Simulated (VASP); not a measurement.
Here is a VASP 6.6.1 calculation.

Contents of INCAR:

```
SYSTEM = Sb
PREC     = Accurate       ! precision mode
ENCUT    = 600            ! plane-wave cutoff, eV
EDIFF    = 1E-6           ! SCF threshold, eV
ISMEAR   = -1             ! smearing method
SIGMA    = 0.05           ! smearing width, eV
LREAL    = .FALSE.        ! projectors in reciprocal space
LASPH    = .TRUE.         ! aspherical terms in the spheres
NELM     = 80             ! most SCF steps
ALGO     = Fast           ! electronic algorithm
ISIF     = 2              ! what is computed and relaxed
LWAVE    = .FALSE.        ! write WAVECAR
LCHARG   = .FALSE.        ! write CHGCAR
LDIPOL   = .TRUE.       
IDIPOL   = 3            
DIPOL    = 0.5 0.5 0.500
GGA      = PE             ! functional
IBRION   = 2              ! ionic algorithm
NSW      = 40             ! ionic steps
EDIFFG   = -0.01          ! ionic threshold
```

Contents of KPOINTS:

```
Automatic mesh
0
G
  7 7 1
  0 0 0
```

File POSCAR:

```
Sb
1.0
    3.3690001795      0.0000000000      0.0000000000
   -1.6845000897      2.9176397408      0.0000000000
    0.0000000000      0.0000000000     30.9900000000
Sb
7
Selective dynamics
Direct
    0.6666666667      0.3333333334      0.2420135528  F F F
    0.3333333333      0.6666666666      0.3280090352  F F F
    0.6666666667      0.3333333334      0.4140045176  F F F
    0.3333333333      0.6666666666      0.5000000000  T T T
    0.6666666667      0.3333333334      0.5859954824  T T T
    0.3333333333      0.6666666666      0.6719909648  T T T
    0.6666666667      0.3333333334      0.7579864472  T T T
```

Potentials or basis: VASP PAW PBE potentials, release 64 (Sb).

The run is started by

```sh
$ cat potpaw_PBE.64/Sb/POTCAR > POTCAR
$ mpirun -np 1 vasp_std > vasp.out
```

Problem. Estimate the energy gained by relaxing.

Solution. 8.4 meV/atom.

The path:
```csv
step,energy change (eV),largest force (eV/Å),pressure (GPa)
1,0.0000,0.5520,1.01
2,-0.0209,0.5515,1.05
3,-0.0555,0.5440,1.27
4,-0.0558,0.5435,1.31
5,-0.0559,0.5437,1.30
6,-0.0564,0.5413,1.29
7,-0.0570,0.5351,1.28
8,-0.0573,0.5362,1.28
9,-0.0575,0.5377,1.27
10,-0.0577,0.5406,1.27
11,-0.0578,0.5406,1.25
12,-0.0580,0.5410,1.21
13,-0.0582,0.5378,1.20
14,-0.0587,0.5278,1.18
15,-0.0584,0.5079,1.13
16,-0.0588,0.5209,1.16
```

Caveat: the bands computed are all filled at some k points, so no gap is given. Spin-orbit coupling is left out, which matters for the levels of Sb.

Run time: the PBE relaxation behind this (7 atoms in its input) took 18 min on one MPI rank of Intel Xeon Platinum 8488C (Sapphire Rapids). The host was shared with other jobs, which can slow a run.

Follow-up:

The output of the VASP run above holds a warning:

```
Your highest band is occupied at some k-points! Unless you are
performing a calculation for an insulator or semiconductor, without
unoccupied bands, you have included TOO FEW BANDS!! Please increase
the parameter NBANDS in file INCAR to ensure that the highest band
is unoccupied at all k-points. It is always recommended to include
a few unoccupied bands to accelerate the convergence of
molecular-dynamics runs (even for insulators or semiconductors),
since the presence of unoccupied bands improves wavefunction
prediction and helps to suppress 'band-crossings'.
```

With 21 bands the highest one wasn't always empty. A run without an empty band can't tell whether further states should be occupied, and if they should, its results are off.

The run was repeated with this line in the INCAR, all else as before:

```
NBANDS = 30
```

The warning no longer appears.

|  | first run | second run |
| --- | --- | --- |
| energy per atom, σ → 0 (eV) | -3.7990 | -3.8157 |
| pressure (GPa) | 1.16 | 0.66 |

With the change the energy per atom falls by 0.0167 eV and the pressure falls by 0.50 GPa. As far as this setting goes, the second run's values are the better ones. The other settings and the input cell are as before, and weren't tested.

Both runs used VASP 6.6.1, the later one in a build with local bug fixes that don't change this comparison. The second took 18 min on one core of an Intel Xeon 6975P-C, on a shared host.
